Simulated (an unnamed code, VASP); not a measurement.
# SnSe2 in two plane-wave programs, part 3 of 3

One calculation is typed for both programs; each brings its own data sets. How far apart do they land? The cell is taken from a series of runs on this material, whose earlier steps may have relaxed, scaled, displaced or heated it; both programs get it as it stands.

VASP 6.6.1 and the unnamed code.

So far: The starting structure; VASP: zone-centre phonons, PBE.

### Step 3. The unnamed code: zone-centre phonons, PBE

Level of this step: the unnamed code beside VASP: Kohn-Sham DFT, plane waves, PBE (unnamed code).

The unnamed code runs on its PAW soft_1 files.

The same cell, functional and mesh now go to the unnamed code, which takes its cutoff from its data sets.

The input, input.yaml:

```yaml
crystal:
  lattice:
    - [3.8251668534, 1.0176642706, 0.0]
    - [-1.0312603158, 3.821523804, 0.0]
    - [0.0, 0.0, 30.46]
  atoms:
    - { symbol: Sn, position: [0.3888888889, 0.6111111111, 0.3282994091] }
    - { symbol: Se, position: [0.8888888889, 0.6111111111, 0.382539898] }
    - { symbol: Se, position: [0.3888888889, 0.1111111111, 0.2740589202] }
  periodic: [true, true, false]
kpoints:
  mp_grid: { grid: [8, 8, 1] }
hamiltonian:
  xc: pbe
  pseudopotentials: { kind: paw, paw: { folder: soft_1 } }
scf:
  occupations: { method: fixed }
output:
  eigenvalues: true
phonons:
  method: dfpt
  dielectric: true
  raman: true
```

The run is started by

```sh
$ dft run input.yaml --threads 4 --pin off --max-ram 16384MiB --backend cpu --events-out ev --progress --plain --runs-dir out
```

Numbers of over 12 decimals in the logs are rounded to 6 here.

Log:

```text
Warning: phonons.dielectric: true without phonons.rigid_motions: the static dielectric tensor ε⁰ will be withheld (ε∞, Z* and the rows of modes are given); for a crystal or a slab, whose only rigid motions are the translations, set phonons.rigid_motions: translations
Warning: crystal.symmetry: narrowed to the stabiliser of the run's FFT grids — unitary ops 4 → 2. A phonons.method: dfpt run fills in the rows of the dynamical matrix that it does not solve by its symmetry operations, which is exact only for operations that map its FFT grids onto themselves: filled in by any other, the frequencies could depend on the order in which like atoms are typed, or, by more than the grids' own error, on where the crystal sits among the grids' points. Excluded: 2 operations. The run can therefore solve more perturbations, solve them on more k-points, or both, and cost more. [rest of the remark cut]
Engine: dft, aarch64-unknown-linux-gnu
Pseudopotentials: kind: paw
Pseudopotential: Sn, paw, valence charge 14, recommended cutoff 420 eV (normal), soft_1/Sn.paw
Pseudopotential: Se, paw, valence charge 16, recommended cutoff 420 eV (normal), soft_1/Se.paw
Functional definition: PBE
  parameter kappa = 0.804
  parameter beta = 0.066725
  exchange = pbe_x(kappa = kappa, mu = beta*pi^2/3)
  correlation = pbe_c(beta = beta)
Crystal: 3 atoms, lattice volume = 477.230 Å³
Basis set: ecut = 420 eV, 9377 PW (Γ), exchange–correlation on 54×54×432 points (8 copies of the dense FFT grid, shifted against one another)
Bands: 28, of which v1, the nominal top of the filled ones, is band 23 counted from 1 (22 counted from 0)
Symmetry: 4 space group operations
k-points: 34 of 64 (irreducible under 1 space group operation, time reversal used)
Non-local potential: Sn, projectors of the file, l = 0: 2, l = 1: 2, l = 2: 2, l = 3: 1
Non-local potential: Se, projectors of the file, l = 0: 2, l = 1: 2, l = 2: 3, l = 3: 1
PAW form: soft (Blöchl's): semilocal exchange-correlation on the pseudo side does not see the compensation charge
PAW one-centre angular grid: Sn, 590 points (default); XC on 64 Gauss nodes
PAW one-centre angular grid: Se, 590 points (default); XC on 64 Gauss nodes
Initial density: superposition of atomic densities (neutral atoms: chi_scale 0, normalization atom)
Initial wavefunctions: pseudopotential atomic-orbital guess
Functional: x = pbe(κ = 0.804, μ = 0.219515), c = pbe(β = 0.066725)
SCF iter   1: F=—  HF=-16963.773108 eV  |F-HF|=—  |Δ(HF+E_count)|=         —  Δρ=1.37e-2  dr2=1.56e0  ethr=3.10e-3  ⟨swp⟩=6.1  Hψ=3887  notcnv=0  defer=92
preconditioner: auto → Resta (q_TF=auto, 1.847 Å⁻¹)  ε∞=1.5  [insulator: Δε(μ)=1.387 eV  Ē_g=9.723 eV  n_scr=52 (ndim 8)  ℏωp=6.8 eV  f_vac=0.772  ε∞_Penn≈1.5  vacuum switching on, ρ_ref=6.9e-3 e/Å³]
SCF iter   2: F=—  HF=-16963.357963 eV  |F-HF|=—  |Δ(HF+E_count)|=   4.15e-1  Δρ=5.87e-3  dr2=2.18e-1  ethr=3.10e-3  ⟨swp⟩=3.2  Hψ=1702  notcnv=0  defer=93
SCF iter   3: F=—  HF=-16963.319922 eV  |F-HF|=—  |Δ(HF+E_count)|=   3.80e-2  Δρ=2.95e-3  dr2=5.03e-2  ethr=4.74e-4  ⟨swp⟩=3.1  Hψ=1546  notcnv=0  defer=98
SCF iter   4: F=—  HF=-16963.313736 eV  |F-HF|=—  |Δ(HF+E_count)|=   6.19e-3  Δρ=6.96e-4  dr2=2.08e-3  ethr=1.09e-4  ⟨swp⟩=3.0  Hψ=1303  notcnv=0  defer=100
SCF iter   5: F=—  HF=-16963.314100 eV  |F-HF|=—  |Δ(HF+E_count)|=   3.64e-4  Δρ=1.70e-4  dr2=1.22e-4  ethr=4.52e-6  ⟨swp⟩=3.7  Hψ=2032  notcnv=0  defer=102
SCF iter   6: F=—  HF=-16963.314159 eV  |F-HF|=—  |Δ(HF+E_count)|=   5.93e-5  Δρ=4.95e-5  dr2=8.50e-6  ethr=2.66e-7  ⟨swp⟩=3.5  Hψ=1700  notcnv=0  defer=101
SCF iter   7: F=—  HF=-16963.314171 eV  |F-HF|=—  |Δ(HF+E_count)|=   1.20e-5  Δρ=9.26e-6  dr2=2.84e-7  ethr=1.85e-8  ⟨swp⟩=3.3  Hψ=1559  notcnv=0  defer=98
SCF iter   8: F=—  HF=-16963.314242 eV  |F-HF|=—  |Δ(HF+E_count)|=   7.13e-5  Δρ=2.02e-6  dr2=1.39e-8  ethr=6.18e-10  ⟨swp⟩=2.7  Hψ=1564  notcnv=0  defer=94
SCF iter   9: F=—  HF=-16963.314242 eV  |F-HF|=—  |Δ(HF+E_count)|=   4.06e-8  Δρ=2.12e-7  dr2=3.20e-10  ethr=3.03e-11  ⟨swp⟩=3.2  Hψ=1579  notcnv=0  defer=94
SCF iter  10: F=-16963.314242 eV  HF=-16963.314242 eV  |F-HF|=7.28e-11  |Δ(HF+E_count)|=  8.04e-10  Δρ=2.53e-8  dr2=3.64e-12  ethr=1.00e-12  ⟨swp⟩=25.8  Hψ=8495  notcnv=0
SCF 1 converged in 10 iterations: F = -16963.314242 eV  dr2 = 3.64e-12
  greatest PAW one-centre occupation: 1.000 electrons in one spin orbital (limit 2), on the Se atom at site 2 (counted from 0), in its partial waves of l = 2
NSCF: frozen V_eff on 1 k-points
DFPT response loops at Γ: preconditioner auto → none (the input reference at scf.mixing.eps_inf says where Resta's filter doesn't serve); β = 0.50; Broyden in place of MSR1
── the response to a field inside a basis, on 14×14×2 k-points: an SCF that follows is theirs, and a resumed run solves both again ──
Bands: 24, of which v1, the nominal top of the filled ones, is band 23 counted from 1 (22 counted from 0)
k-points: 98 of 392 (irreducible under 2 space group operations, time reversal used)
Initial density: handed on by an earlier stage of this run
Initial wavefunctions: pseudopotential atomic-orbital guess (no wavefunctions were taken with the density)
Eigensolver: Dense (98 Hₖ)
SCF iter   1: F=—  HF=-16963.300389 eV  |F-HF|=—  |Δ(HF+E_count)|=         —  Δρ=5.38e-5  dr2=6.16e-6  ethr=1.00e-1
preconditioner: auto → Resta (q_TF=auto, 1.847 Å⁻¹)  ε∞=2.0  [insulator: Δε(μ)=0.962 eV  Ē_g=6.875 eV  n_scr=52 (ndim 8)  ℏωp=6.8 eV  f_vac=0.780  ε∞_Penn≈2.0  vacuum switching on, ρ_ref=3.4e-3 e/Å³]
SCF iter   2: F=—  HF=-16963.300394 eV  |F-HF|=—  |Δ(HF+E_count)|=   4.54e-6  Δρ=2.76e-5  dr2=1.61e-6  ethr=1.34e-8
SCF iter   3: F=—  HF=-16963.300396 eV  |F-HF|=—  |Δ(HF+E_count)|=   2.03e-6  Δρ=4.83e-6  dr2=2.35e-7  ethr=3.51e-9
SCF iter   4: F=—  HF=-16963.300396 eV  |F-HF|=—  |Δ(HF+E_count)|=   4.03e-8  Δρ=1.44e-6  dr2=9.62e-9  ethr=5.12e-10
SCF iter   5: F=—  HF=-16963.300396 eV  |F-HF|=—  |Δ(HF+E_count)|=   3.20e-8  Δρ=3.52e-7  dr2=9.89e-10  ethr=2.09e-11
SCF iter   6: F=-16963.300396 eV  HF=-16963.300396 eV  |F-HF|=9.82e-11  |Δ(HF+E_count)|=   1.58e-9  Δρ=9.49e-8  dr2=3.07e-11  ethr=2.15e-12
SCF 1 converged in 6 iterations: F = -16963.300396 eV  dr2 = 3.07e-11
  greatest PAW one-centre occupation: 1.000 electrons in one spin orbital (limit 2), on the Se atom at site 1 (counted from 0), in its partial waves of l = 2
DFPT response loops at Γ: mixed as the last ones told, above
DFPT response loops at Γ: mixed as the last ones told, above
SCF converged after 10 iterations
Free energy (F): -16963.314242 eV
Harris-Foulkes:  -16963.314242 eV  (|F-HF|=7.28e-11)
Internal energy: -16963.314242 eV  (E = F + TS)
E sigma→0 (E₀):  -16963.314242 eV
Fermi energy:    -5.372600 eV
--- Per-component energies (eV) ---
  E_band       = -1489.738760
  E_kinetic    = 387.011442
  E_local      = -79830.308986  (includes V_loc(G=0)·N_el)
  E_nonlocal   = -563.326686
  E_hartree    = 39738.955607
  E_xc         = -293.982820
  E_vxc        = -258.173200  (∫ρ·V_xc dr)
  E_paw        = -8631.477872  (= ΣΔE_a)
  E_vpaw       = -702.852127  (= ΣTr[D̂ρ^β])
  E_aug_tail   = -0.000422  (compensation charges beyond the density's cutoff)
  E_ewald      = 32229.815495
  E_smearing   = -0.000000  (= −TS)
  E_closure    = -0.000000  (closes the sum)
  Σ components = -16963.314242   (vs F -16963.314242, Δ=0.00e0)
--- Band table (eV; the first three rows and the last of 34) ---
  k-point 0: bands = [... 19 lower, -7.7102, -7.1250, -5.6809, -5.6800, -4.5187, -3.5042, -0.5767 (-0.5776°), -0.3716, ... 1 higher]
  k-point 1: bands = [... 19 lower, -7.6614, -7.1670, -6.0215, -5.6405, -4.2668, -2.8819, -0.9972 (-0.9972°), -0.3025, ... 1 higher]
  k-point 2: bands = [... 19 lower, -7.5317, -7.4478, -6.4980, -5.5378, -4.1484, -1.7795, -1.4099, -0.4951, ... 1 higher]
  k-point 33: bands = [... 19 lower, -8.1050, -8.0943, -7.3947, -6.7206, -3.8331, -2.4130, -2.4004, 0.7587, ... 1 higher]
  ° read free of the cell's end (the report's vacuum.weakly_bound_levels)
--- Phonons (Γ-DFPT): 9 representative perturbations + reference, on 34 of 64 k-points (Σ response iterations 35) ---
  ASR residual: 1.143e-4 → 0.000e0 eV/Å²; symmetrization residual: 3.313e-5 eV/Å²
  The last average, over the group as it would stand without the narrowing to the FFT grids, took up to 1.912e-5 eV/Å² of the zone centre's force constants
  ASR residual per site (eV/Å²): 1.14e-4 3.53e-5 4.62e-5
  Γ frequencies (cm⁻¹): 0.00 0.00 0.00 56.01 56.05 181.34 192.59 192.78 272.06
  ε∞ (high-frequency dielectric tensor):
        2.222900    -0.002857     0.000000
       -0.002857     2.219601    -0.000000
        0.000000    -0.000000     1.167730
  α∞ (the layer's polarisability for a field applied outside it; Å, Gaussian; ε∞ is over the cell's 30.460 Å):
        2.964224    -0.006926     0.000000
       -0.006926     2.956226    -0.000000
        0.000000    -0.000000     0.406565
  ε⁰ (static dielectric tensor): not given — the deck does not say what the cell's rigid motions are, and on a molecule in a box or a wire the rigid rotations would enter the sum over the modes at Γ. For a crystal or a slab, whose only rigid motions are the translations, set phonons.rigid_motions: translations.
  Born effective charges Z* (e; rows j = field, columns β = displacement):
    site 0:
         3.59831   -0.00674    0.00000
        -0.00674    3.59053   -0.00000
         0.00000   -0.00000    0.29147
    site 1:
        -2.66250   -0.49525   -0.00000
        -0.49491   -0.93193   -0.00000
        -0.00000   -0.00000   -0.14573
    site 2:
        -0.93582    0.50199   -0.00000
         0.50164   -2.65861    0.00000
        -0.00000    0.00000   -0.14573
  Z* charge neutrality: 1.088e-3 e pre-enforcement
  solved inside a basis spanned on kpoints, on 14×14×2 k-points: ε∞ is read to err by 5.4e-3, Z* by 1.9e-2 e (field_mesh: kpoints solves on kpoints); Z* is corrected for what the basis lacks
  Raman tensors (in the event stream and the table raman_tensors.tsv): an entry may err by 3.0e1 Å², one of the second-order susceptibility by 1.8e-1 pm/V (basis, points and sum rule); their sum over the sites missed zero by 5.586e-4 Å² ahead of its enforcement
  optical modes at Γ without the LO–TO term, one row a degenerate level:
      ω (cm⁻¹)  modes    IR ((D/Å)²/amu)  static Raman (Å⁴/amu)  depolarisation
         56.01      1             0.3509                 0.2034           0.750
         56.05      1             0.3487                 0.2014           0.750
        181.34      1             0.0000               287.6035           0.106
        192.59      1             4.6086                 1.0600           0.750
        192.78      1             4.6494                 1.0451           0.750
        272.06      1             0.0289                18.4698           0.750
```

Wall time 22 min (4 threads of Arm Neoverse V1, shared host); peak memory 4.3 GiB.

### Step 4. Comparison

Known differences besides the potentials themselves: fixed occupations in the unnamed code, narrow Gaussian smearing in VASP; the unnamed code cuts the interaction across the vacuum, VASP repeats the sheet with a dipole correction (LDIPOL); VASP's response is taken on the typed mesh, the unnamed code refines its own for the field response alone; the data sets hold 46 valence electrons in the unnamed code (on its PAW soft_1 files) and 26 in VASP; the cutoff is 420 eV in the unnamed code and 500 eV in VASP. Total energies have different zeros and are not compared.

The two programs side by side:

| quantity | unnamed code | VASP | difference |
| --- | --- | --- | --- |
| frequency 1 of the sorted lists (cm⁻¹) | 0.0 | -31.2 | +31.2 |

That frequency is where the two lists differ most. Here are all the zone-centre modes by rising frequency (cm⁻¹; imaginary ones negative). Three are rigid translations and should lie at zero:

| program | modes |
| --- | --- |
| unnamed code | 0.0, 0.0, 0.0, 56.0, 56.0, 181.3, 192.6, 192.8, 272.1 |
| VASP | -31.2, -0.4, -0.2, 55.7, 56.1, 181.8, 192.7, 192.8, 267.8 |

Not compared: the dielectric constant (it scales with the vacuum, whose height the programs need not share) and the zone-centre modes one by one (VASP has an acoustic mode far from zero). Where the cell holds vacuum, a pressure given here is an average over it and none of the material.

### Step 5. Outcome

```yaml
difference_in_frequency_1_of_the_sorted_lists_zone_centre_phonons_pbe: 31 cm⁻¹
```

**Reading.** The difference in frequency 1 of the sorted lists is 31 cm⁻¹ (zone-centre phonons, PBE). The data sets hold unlike numbers of valence electrons (46 in the unnamed code and 26 in VASP), so part of the differences may come from the potentials. What causes the difference of the zone-centre phonons, PBE pair stays open here. How closely two codes agree says nothing of how well the functional describes the real material.

### Correction: the dipole correction in a response run

The run discussed here is from an earlier part, so its input isn't shown above.

The input of VASP's phonon run of SnSe2 at PBE combines linear response (IBRION = 8) with the dipole correction (LDIPOL). VASP doesn't warn of that, but in this version the combination can spoil the modes that move atoms along the normal. The modes show it: a free slab can be moved in any direction at no cost, so three of them must be zero, yet only two lie within 10 cm⁻¹ of zero.

The rerun leaves the dipole correction out. Changes to INCAR:

```diff
-LDIPOL = .TRUE.
-IDIPOL = 3
-DIPOL = 0.5 0.5 0.328
-LVHAR = .TRUE.
-KPAR = 2
+KPAR = 8
```

KPAR shares the k points among the ranks. Before and after:

| run | LDIPOL |
| --- | --- |
| first run | on |
| rerun | off |
| finite displacements | on |

The modes in cm⁻¹, with imaginary ones negative and each column sorted, so that a row need not be the same vibration throughout:

| no. | first run | rerun | finite displacements | unnamed code, unchanged |
| --- | --- | --- | --- | --- |
| 1 | -31.2 | -0.4 | -0.2 | 0.0 |
| 2 | -0.4 | -0.2 | -0.1 | 0.0 |
| 3 | -0.2 | 0.0 | 0.0 | 0.0 |
| 4 | 55.7 | 55.7 | 55.8 | 56.0 |
| 5 | 56.1 | 56.1 | 56.0 | 56.0 |
| 6 | 181.8 | 181.5 | 181.5 | 181.3 |
| 7 | 192.7 | 192.7 | 192.7 | 192.6 |
| 8 | 192.8 | 192.8 | 192.8 | 192.8 |
| 9 | 267.8 | 272.6 | 272.9 | 272.1 |

Finite displacements (IBRION = 6) are an independent check, and do work with the dipole correction. Row by row, the rerun and that check differ by at most 0.3 cm⁻¹. The first run was on 2 MPI ranks of Intel Xeon 6975P-C (Granite Rapids), shared host. The new runs used another build of VASP 6.6.1, on 8 MPI ranks of AMD EPYC (Zen 4) in a virtual machine, shared host.

Row by row, the first run and the rerun differ most at no. 1 (-31.2 against -0.4 cm⁻¹). Row by row, the rerun and the unnamed code differ by at most 0.6 cm⁻¹. These values supersede the first ones. Other numbers and conclusions above still rest on the first settings, and may be off too.

[Lines on the potential files, build, host, timing and source positions are cut from VASP's logs without a mark.]

[Logs are printed without paths, hosts, clocks, repeated set-up lines and the standing remarks that a program may print on its own settings, such as how far it seeks lower states.]

[Hosts, paths, dates, database ids (printed as entryN), source tags and the programs' standing remarks are cut or masked in the printed files.]

[VASP runs that did not converge can be left out without a line of their own.]
